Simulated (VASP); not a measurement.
# MgO2 (I4/mcm) in VASP: further runs

MgO2 is run at these levels: PBE; tasks: single point, relaxation of shape and atoms at fixed volume, relaxation of cell and atoms.

Program: VASP 6.6.1. These are calculated values, not measurements. Logs are shortened: lines on timing, memory, paths and dates and some standing lists are left out, and cuts for length are marked.

## 1. The cell of the first run

It takes space group I4/mcm (No. 140, tetragonal). The conventional cell has a = 4.391 Å, b = 4.391 Å, c = 5.396 Å, α = 90.00°, β = 90.00°, γ = 90.00°. Within 2.9 Å of Mg (site symmetry 422) lie 8 O at 2.21 Å and 2 Mg at 2.70 Å. Within 2.0 Å of O (site symmetry m2m) lie 1 O at 1.49 Å.

## 2. Single point, PBE (8.67 Å³/atom)

The input, INCAR:

```
SYSTEM = MgO2
PREC = Accurate ; ENCUT = 600
EDIFF = 1E-6 ; ISMEAR = 0
SIGMA = 0.02 ; LREAL = .FALSE.
LASPH = .TRUE. ; NELM = 120
ALGO = Normal ; ISIF = 2
LWAVE = .FALSE. ; LCHARG = .FALSE.
GGA = PE ; NBANDS = 31
GGA_COMPAT = .FALSE.
```

The input, KPOINTS:

```
regular mesh
0
G
  8 8 8
  0 0 0
```

The input, POSCAR:

```
MgO2
1.0
   -2.1954481620      2.1954481620      2.6980514580
    2.1954481620     -2.1954481620      2.6980514580
    2.1954481620      2.1954481620     -2.6980514580
Mg O
2 4
Direct
    0.2500000000      0.2500000000      0.0000000000
    0.7500000000      0.7500000000      0.0000000000
    0.1201985330      0.6201985330      0.7403970659
    0.6201985330      0.8798014670      0.5000000000
    0.8798014670      0.3798014670      0.2596029341
    0.3798014670      0.1201985330      0.5000000000
```

Potentials or basis: VASP PAW PBE potentials, release 64 (Mg_sv, O).

On the command line:

```bash
> cat potpaw_PBE.64/Mg_sv/POTCAR potpaw_PBE.64/O/POTCAR > POTCAR
> mpirun -np 1 vasp_std > vasp.out
```

OUTCAR:

```text
SYSTEM = MgO2
   PREC = Accurate
   ENCUT = 600
   EDIFF = 1E-6
   ISMEAR = 0
   LREAL = .FALSE.
   LASPH = .TRUE.
   NELM = 120
   ISIF = 2
   GGA = PE

 ion  position               nearest neighbor table
   1  0.250  0.250  0.000-
   2  0.750  0.750  0.000-
   3  0.120  0.620  0.740-   5 1.49
   4  0.620  0.880  0.500-   6 1.49
   5  0.880  0.380  0.260-   3 1.49
   6  0.380  0.120  0.500-   4 1.49

  LATTYP: Found a body centered tetragonal cell.
 ALAT       =     4.3908963240
 C/A-ratio  =     1.2289297031

  Lattice vectors:

 A1 = (  -2.1954481620,   2.1954481620,   2.6980514580)
 A2 = (   2.1954481620,  -2.1954481620,   2.6980514580)
 A3 = (   2.1954481620,   2.1954481620,  -2.6980514580)

Analysis of symmetry for initial positions (statically):
=====================================================================
 Subroutine PRICEL returns:
 Original cell was already a primitive cell.

 Routine SETGRP: Setting up the symmetry group for a
 body centered tetragonal supercell.

 Subroutine GETGRP returns: Found 16 space group operations
 (whereof  8 operations were pure point group operations)
 out of a pool of 16 trial point group operations.

The static configuration has the point symmetry C_4h.
 The point group associated with its full space group is D_4h.

Analysis of symmetry for dynamics (positions and initial velocities):
=====================================================================
 Subroutine PRICEL returns:
 Original cell was already a primitive cell.

 Routine SETGRP: Setting up the symmetry group for a
 body centered tetragonal supercell.

 Subroutine GETGRP returns: Found 16 space group operations
 (whereof  8 operations were pure point group operations)
 out of a pool of 16 trial point group operations.

The dynamic configuration has the point symmetry C_4h.
 The point group associated with its full space group is D_4h.

 Subroutine INISYM returns: Found 16 space group operations
 (whereof  8 operations are pure point group operations),
 and found     1 'primitive' translations

----------------------------------------------------------------------------------------

                                     Primitive cell

  volume of cell :      52.0184

  direct lattice vectors                    reciprocal lattice vectors
[... 90 lines left out ...]
   LNONCOLLINEAR =      F non collinear calculations
   LSORBIT =      F    spin-orbit coupling
   LASPH  =      T    aspherical Exc in radial PAW
   ENCUT  =  600.0 eV  44.10 Ry    6.64 a.u.   8.22  8.22  8.22*2*pi/ulx,y,z
   NELM   =    120;   NELMIN=  2; NELMDL= -5     # of ELM steps
   EDIFF  = 0.1E-05   stopping-criterion for ELM
   LREAL  =      F    real-space projection
   EDIFFG = 0.1E-04   stopping-criterion for IOM
   NSW    =      0    number of steps for IOM
   IBRION =     -1    ionic relax: 0-MD 1-quasi-New 2-CG
   NFREE  =      0    steps in history (QN), initial steepest desc. (CG)
   ISIF   =      2    stress and relaxation
   ISYM   =      2    0-nonsym 1-usesym 2-fastsym
   POTIM  = 0.5000    time-step for ionic-motion
   TEBEG  =    0.0;   TEEND  =   0.0 temperature during run
   PSTRESS=    0.0 pullay stress
   NELECT =      44.0000    total number of electrons
   NUPDOWN=      -1.0000    fix difference up-down
   EMIN   =  10.00;   EMAX   =-10.00  energy-range for DOS
   EFERMI =   0.00;   METHOD = LEGACY
   ISMEAR =     0;   SIGMA  =   0.02  broadening in eV -4-tet -1-fermi 0-gaus
   EFERMI_NEDOS =   21; number of points for ismear=-14 and -15
   IALGO  =     38    algorithm
   IMIX   =      4    mixing-type and parameters
     AMIX     =   0.40;   BMIX     =  1.00
     AMIX_MAG =   1.60;   BMIX_MAG =  1.00
  volume/ion in A,a.u.               =       8.67        58.51
  Fermi-wavevector in a.u.,A,eV,Ry     =   1.548247  2.925762 32.614092  2.397068
  Thomas-Fermi vector in A             =   2.653224
   LORBIT       =      0    0 simple, 1 ext, 2 COOP (PROOUT), +10 PAW based schemes
   GGA     = PE    functional components
   LHFCALC =     F    Hartree Fock is set to
   AEXX    =    0.0000 exact exchange contribution
   IVDW    =     0    specifies the selected vdW correction
   LEPSILON=     F    determine dielectric tensor
   LRPA    =     F    only Hartree local field effects (RPA)
 non-spin polarized calculation
 Gauss-broadening in eV      SIGMA  =   0.02
  energy-cutoff  :      600.00
  volume of cell :       52.02
 maximum number of plane-waves:      1762
 NGX is ok and might be reduce to    36
   NGX = 17   NGY = 17   NGZ = 17

 number of electron      43.9999999 magnetization

 Free energy of the ion-electron system (eV)
  ---------------------------------------------------
  ext. energy  EPLUGINS =         0.00000000
  ---------------------------------------------------
  free energy    TOTEN  =       -31.76675069 eV

  energy without entropy =      -31.76675069  energy(sigma->0) =      -31.76675069

 E-fermi :   4.9748     XC(G=0): -11.5645

 val. band max:        4.8880216094   @ k =   0.5000   0.5000   0.5000
 cond. band min:       7.6718550193   @ k =  -0.2500   0.2500   0.2500
 fundamental gap:      2.7838334100
 Fermi energy:         4.9747886176

 k-point     1 :       0.0000    0.0000    0.0000
  band No.  band energies     occupation
      1     -69.7710      2.00000
      2     -69.7578      2.00000
      3     -36.6042      2.00000
      4     -36.5256      2.00000
      5     -36.5256      2.00000
      6     -36.5165      2.00000
[... 805 lines left out ...]
     30      15.8417      0.00000
     31      19.9701      0.00000

 [... further k-points ...]
[... 5 lines left out ...]
  --------------------------------------------------------------------------------------
  -------------------------------------------------------------------------------------
  Total        1.5364677      1.5364677      1.3694449      0.0000000      0.0000000      0.0000000
  in kB       47.3235610     47.3235610     42.1792213      0.0000000      0.0000000      0.0000000
  external PRESSURE =      45.6087811 kB  Pullay stress =       0.0000000 kB

 VOLUME and BASIS-vectors are now :
 -----------------------------------------------------------------------------
  energy-cutoff  :      600.00
  volume of cell :       52.02
      direct lattice vectors                 reciprocal lattice vectors
    -2.195448162  2.195448162  2.698051458     0.000000000  0.227743933  0.185318927
     2.195448162 -2.195448162  2.698051458     0.227743933  0.000000000  0.185318927
     2.195448162  2.195448162 -2.698051458     0.227743933  0.227743933  0.000000000

 POSITION                                       TOTAL-FORCE (eV/Angst)
 -----------------------------------------------------------------------------------
      0.00000      0.00000      1.34903         0.000000      0.000000      0.000000
      0.00000      0.00000      4.04708         0.000000      0.000000      0.000000
      2.72323      0.52778      0.00000         0.095829      0.095829     -0.000000
      1.66767      0.52778      2.69805        -0.095829      0.095829     -0.000000
     -0.52778      1.66767      2.69805        -0.095829     -0.095829      0.000000
      0.52778      1.66767      0.00000         0.095829     -0.095829      0.000000
 -----------------------------------------------------------------------------------
    total drift:                                0.000000     -0.000000     -0.000000

  FREE ENERGIE OF THE ION-ELECTRON SYSTEM (eV)
  ---------------------------------------------------
  free  energy   TOTEN  =       -31.7667506859 eV

  energy  without entropy=      -31.7667506859  energy(sigma->0) =      -31.76675069
```

OSZICAR:

```text
N       E                     dE             d eps       ncg     rms          rms(c)
DAV:   1     0.486194249700E+03    0.48619E+03   -0.30761E+04  3722   0.181E+03
DAV:   2     0.716240269887E+01   -0.47903E+03   -0.46509E+03  4235   0.519E+02
DAV:   3    -0.308758751354E+02   -0.38038E+02   -0.37510E+02  5467   0.123E+02
DAV:   4    -0.340765006420E+02   -0.32006E+01   -0.31752E+01  4827   0.302E+01
DAV:   5    -0.342515995217E+02   -0.17510E+00   -0.17509E+00  4408   0.455E+00    0.132E+01
DAV:   6    -0.320101739189E+02    0.22414E+01   -0.38539E+00  4386   0.124E+01    0.593E+00
DAV:   7    -0.317895865603E+02    0.22059E+00   -0.58208E-01  4904   0.468E+00    0.247E+00
DAV:   8    -0.317670936803E+02    0.22493E-01   -0.12267E-01  4134   0.236E+00    0.338E-01
DAV:   9    -0.317673666340E+02   -0.27295E-03   -0.21361E-02  4928   0.866E-01    0.249E-01
DAV:  10    -0.317666790415E+02    0.68759E-03   -0.29493E-03  4099   0.367E-01    0.631E-02
DAV:  11    -0.317667493315E+02   -0.70290E-04   -0.10113E-04  4463   0.796E-02    0.181E-02
DAV:  12    -0.317667505146E+02   -0.11831E-05   -0.10095E-05  3849   0.232E-02    0.434E-03
DAV:  13    -0.317667506859E+02   -0.17137E-06   -0.11791E-06  2893   0.774E-03
   1 F= -.31766751E+02 E0= -.31766751E+02  d E =-.147640E-12
```

stdout:

```text
POSCAR found type information on POSCAR MgO
 POSCAR found :  2 types and       6 ions
 scaLAPACK will be used
 LDA part: xc-table for (Slater+PW92), standard interpolation
 POSCAR, INCAR and KPOINTS ok, starting setup
 FFT: planning ... GRIDC
 FFT: planning ... GRID_SOFT
 FFT: planning ... GRID
 WAVECAR not read
 entering main loop
```

Wall time 89 s (1 thread of Intel Xeon Platinum 8259CL at 2.50GHz (Skylake/Cascade Lake), shared host); peak memory 0.24 GiB.

What came out:

```
Free energy            : -31.7668 eV
Pressure               : 4.6 GPa
Largest force          : 0.136 eV/Å
Band gap on the k mesh : 2.78 eV (least direct gap 3.65 eV)
```

Forces in eV/Å, atoms in the order of the input:
```
Mg   0.000  0.000  0.000
Mg   0.000  0.000  0.000
O    0.096  0.096  0.000
O   -0.096  0.096  0.000
O   -0.096 -0.096  0.000
O    0.096 -0.096  0.000
```

Stress tensor (GPa, compression positive):
```
4.73 0.00 0.00
0.00 4.73 0.00
0.00 0.00 4.22
```

Levels at points of the mesh, in eV from the valence-band top:
| k point | band 18 | band 19 | band 20 | band 21 | band 22 | band 23 | band 24 | band 25 | band 26 | band 27 |
| --- | --- | --- | --- | --- | --- | --- | --- | --- | --- | --- |
| (0.00, 0.00, 0.00) | -4.12 | -4.10 | -2.68 | -2.68 | -0.27 | 4.11 | 4.11 | 4.84 | 9.79 | 10.23 |
| (0.50, 0.00, 0.00) | -4.23 | -2.03 | -2.03 | -1.75 | -1.75 | 3.05 | 3.05 | 7.95 | 7.95 | 10.76 |
| (0.50, 0.50, 0.00) | -3.76 | -3.20 | -1.95 | -1.67 | -1.21 | 3.62 | 4.01 | 7.68 | 7.79 | 8.92 |
| (0.50, 0.50, 0.50) | -5.18 | -3.48 | -1.23 | -1.23 | 0.00 | 3.84 | 3.84 | 9.15 | 9.52 | 10.48 |

Caveat: the cutoff is under 1.25 times the usual one of these potentials, so pressure, stress and relaxed cells hold a basis-set (Pulay) error; the cell stands under pressure. A k mesh can miss the band edges.

## 3. Single point, PBE

This run uses another cell than the first one, of 8.63 Å³/atom.

The input, INCAR:

```
ALGO = Normal ; EDIFF = 1E-6
ENCUT = 600 ; GGA = PE
GGA_COMPAT = F ; ISIF = 2
ISMEAR = 0 ; LASPH = T
LCHARG = T ; LELF = T
LREAL = F ; LVHAR = T
LWAVE = F ; NBANDS = 31
NELM = 120 ; PREC = Accurate
SIGMA = 0.1
```

The input, KPOINTS:

```
k-points
0
Gamma
  6 6 6
```

The input, POSCAR:

```
MgO2
1.0
   -2.2358364300      2.2358364300      2.5899110000
    2.2358364300     -2.2358364300      2.5899110000
    2.2358364300      2.2358364300     -2.5899110000
Mg O
2 4
Direct
    0.2500000000      0.2500000000      0.0000000000
    0.7500000000      0.7500000000      0.0000000000
    0.1151000000      0.6151000000      0.7302000000
    0.6151000000      0.8849000000      0.5000000000
    0.8849000000      0.3849000000      0.2698000000
    0.3849000000      0.1151000000      0.5000000000
```

Potentials or basis: VASP PAW PBE potentials, release 64 (Mg_sv, O).

On the command line:

```bash
> cat potpaw_PBE.64/Mg_sv/POTCAR potpaw_PBE.64/O/POTCAR > POTCAR
> mpirun -np 1 vasp_std > vasp.out
```

OUTCAR:

```text
EDIFF = 1E-6
   ENCUT = 600
   GGA = PE
   ISIF = 2
   ISMEAR = 0
   LASPH = T
   LREAL = F
   NELM = 120
   PREC = Accurate

 ion  position               nearest neighbor table
   1  0.250  0.250  0.000-
   2  0.750  0.750  0.000-
   3  0.115  0.615  0.730-   5 1.46
   4  0.615  0.885  0.500-   6 1.46
   5  0.885  0.385  0.270-   3 1.46
   6  0.385  0.115  0.500-   4 1.46

  LATTYP: Found a body centered tetragonal cell.
 ALAT       =     4.4716728600
 C/A-ratio  =     1.1583633602

  Lattice vectors:

 A1 = (  -2.2358364300,   2.2358364300,   2.5899110000)
 A2 = (   2.2358364300,  -2.2358364300,   2.5899110000)
 A3 = (   2.2358364300,   2.2358364300,  -2.5899110000)

Analysis of symmetry for initial positions (statically):
=====================================================================
 Subroutine PRICEL returns:
 Original cell was already a primitive cell.

 Routine SETGRP: Setting up the symmetry group for a
 body centered tetragonal supercell.

 Subroutine GETGRP returns: Found 16 space group operations
[... 171 lines left out ...]
  ---------------------------------------------------
  free energy    TOTEN  =       -31.55665235 eV

  energy without entropy =      -31.55665235  energy(sigma->0) =      -31.55665235

 E-fermi :   5.4308     XC(G=0): -11.5860

 val. band max:        4.8620848673   @ k =   0.5000   0.5000   0.5000
 cond. band min:       8.1255275741   @ k =  -0.3333   0.1667  -0.0000
 fundamental gap:      3.2634427068
 Fermi energy:         5.4308334331

 k-point     1 :       0.0000    0.0000    0.0000
  band No.  band energies     occupation
      1     -69.8265      2.00000
      2     -69.8081      2.00000
      3     -36.7152      2.00000
      4     -36.5700      2.00000
      5     -36.5575      2.00000
      6     -36.5575      2.00000
[... 805 lines left out ...]
     30      17.0417      0.00000
     31      18.2705      0.00000

 [... further k-points ...]
[... 5 lines left out ...]
  --------------------------------------------------------------------------------------
  -------------------------------------------------------------------------------------
  Total       -0.3648940     -0.3648940      6.0769347      0.0000000     -0.0000000      0.0000000
  in kB      -11.2889214    -11.2889214    188.0053741      0.0000000     -0.0000000      0.0000000
  external PRESSURE =      55.1425105 kB  Pullay stress =       0.0000000 kB

 VOLUME and BASIS-vectors are now :
 -----------------------------------------------------------------------------
  energy-cutoff  :      600.00
  volume of cell :       51.79
      direct lattice vectors                 reciprocal lattice vectors
    -2.235836430  2.235836430  2.589911000     0.000000000  0.223629955  0.193056827
     2.235836430 -2.235836430  2.589911000     0.223629955  0.000000000  0.193056827
     2.235836430  2.235836430 -2.589911000     0.223629955  0.223629955  0.000000000

 POSITION                                       TOTAL-FORCE (eV/Angst)
 -----------------------------------------------------------------------------------
      0.00000      0.00000      1.29496         0.000000      0.000000     -0.000000
      0.00000      0.00000      3.88487         0.000000      0.000000     -0.000000
      2.75053      0.51469     -0.00000         0.789851      0.789851     -0.000000
      1.72115      0.51469      2.58991        -0.789851      0.789851     -0.000000
     -0.51469      1.72115      2.58991        -0.789851     -0.789851      0.000000
      0.51469      1.72115      0.00000         0.789851     -0.789851     -0.000000
 -----------------------------------------------------------------------------------
    total drift:                                0.000000      0.000000     -0.000000

  FREE ENERGIE OF THE ION-ELECTRON SYSTEM (eV)
  ---------------------------------------------------
  free  energy   TOTEN  =       -31.5566523458 eV

  energy  without entropy=      -31.5566523458  energy(sigma->0) =      -31.55665235
```

OSZICAR:

```text
N       E                     dE             d eps       ncg     rms          rms(c)
DAV:   1     0.491763456067E+03    0.49176E+03   -0.30620E+04  1892   0.181E+03
DAV:   2     0.722491037631E+01   -0.48454E+03   -0.47010E+03  2146   0.524E+02
DAV:   3    -0.308722139293E+02   -0.38097E+02   -0.37550E+02  2833   0.122E+02
DAV:   4    -0.339505034953E+02   -0.30783E+01   -0.30554E+01  2421   0.298E+01
DAV:   5    -0.341018737340E+02   -0.15137E+00   -0.15136E+00  2271   0.429E+00    0.132E+01
DAV:   6    -0.318062134274E+02    0.22957E+01   -0.39553E+00  2217   0.125E+01    0.592E+00
DAV:   7    -0.315811410682E+02    0.22507E+00   -0.57689E-01  2479   0.468E+00    0.249E+00
DAV:   8    -0.315568761568E+02    0.24265E-01   -0.12559E-01  2084   0.240E+00    0.352E-01
DAV:   9    -0.315572606891E+02   -0.38453E-03   -0.21810E-02  2492   0.870E-01    0.249E-01
DAV:  10    -0.315565846562E+02    0.67603E-03   -0.30151E-03  2064   0.369E-01    0.633E-02
DAV:  11    -0.315566524201E+02   -0.67764E-04   -0.93286E-05  2304   0.771E-02    0.203E-02
DAV:  12    -0.315566521529E+02    0.26725E-06   -0.14126E-05  1971   0.272E-02    0.410E-03
DAV:  13    -0.315566523458E+02   -0.19292E-06   -0.11502E-06  1543   0.780E-03
   1 F= -.31556652E+02 E0= -.31556652E+02  d E =-.233689E-17
```

Run time: 57 s. Hardware: 1 thread of AMD EPYC 7R13 (Zen 3), shared host; peak memory 0.19 GiB.

Results:

| Property | Result |
| --- | --- |
| Free energy | -31.5567 eV |
| Pressure | 5.5 GPa |
| Largest force | 1.117 eV/Å |
| Band gap on the k mesh | 3.26 eV (least direct gap 4.04 eV) |

Forces on the atoms (eV/Å):
```
Mg   0.000  0.000  0.000
Mg   0.000  0.000  0.000
O    0.790  0.790  0.000
O   -0.790  0.790  0.000
O   -0.790 -0.790  0.000
O    0.790 -0.790  0.000
```

Caveat: the cutoff is under 1.25 times the usual one of these potentials, so pressure, stress and relaxed cells hold a basis-set (Pulay) error; the cell stands under pressure; forces of over 1 eV/Å act on the atoms, so gaps and moduli don't describe the material at rest.

(Continued in part 2 of 2.)

A second look at the settings:

There is a fault in the input of some of the VASP runs behind these results. With these potentials the plane-wave cutoff is too low for an accurate stress. An incomplete basis shows most in the stress, where it acts as a false pressure (Pulay stress), and so also in a relaxed cell. The usual choice for stresses is about 1.3 times the largest ENMAX.

The runs in the next table were repeated with the change shown and all else as before. No other runs are compared here.

| run | change | quantity | first run | second run |
| --- | --- | --- | --- | --- |
| MgO2, PBE, 6×6×6 mesh, Mg_sv | ENCUT 600 → 650 | pressure (GPa) | 5.51 | 5.21 |
| MgO2, PBE, 8×8×8 mesh, Mg_sv | ENCUT 600 → 650 | pressure (GPa) | 4.56 | 4.26 |

As far as this setting goes, the second runs' values are the better ones. The other settings and the input cells are as before, and weren't tested. What the text above works out from the first values needs another look.

All runs used VASP 6.6.1, the later ones in a build with local bug fixes that don't change this comparison. The second runs took 28 s to 105 s each on one core of an Intel Xeon, on a shared host.
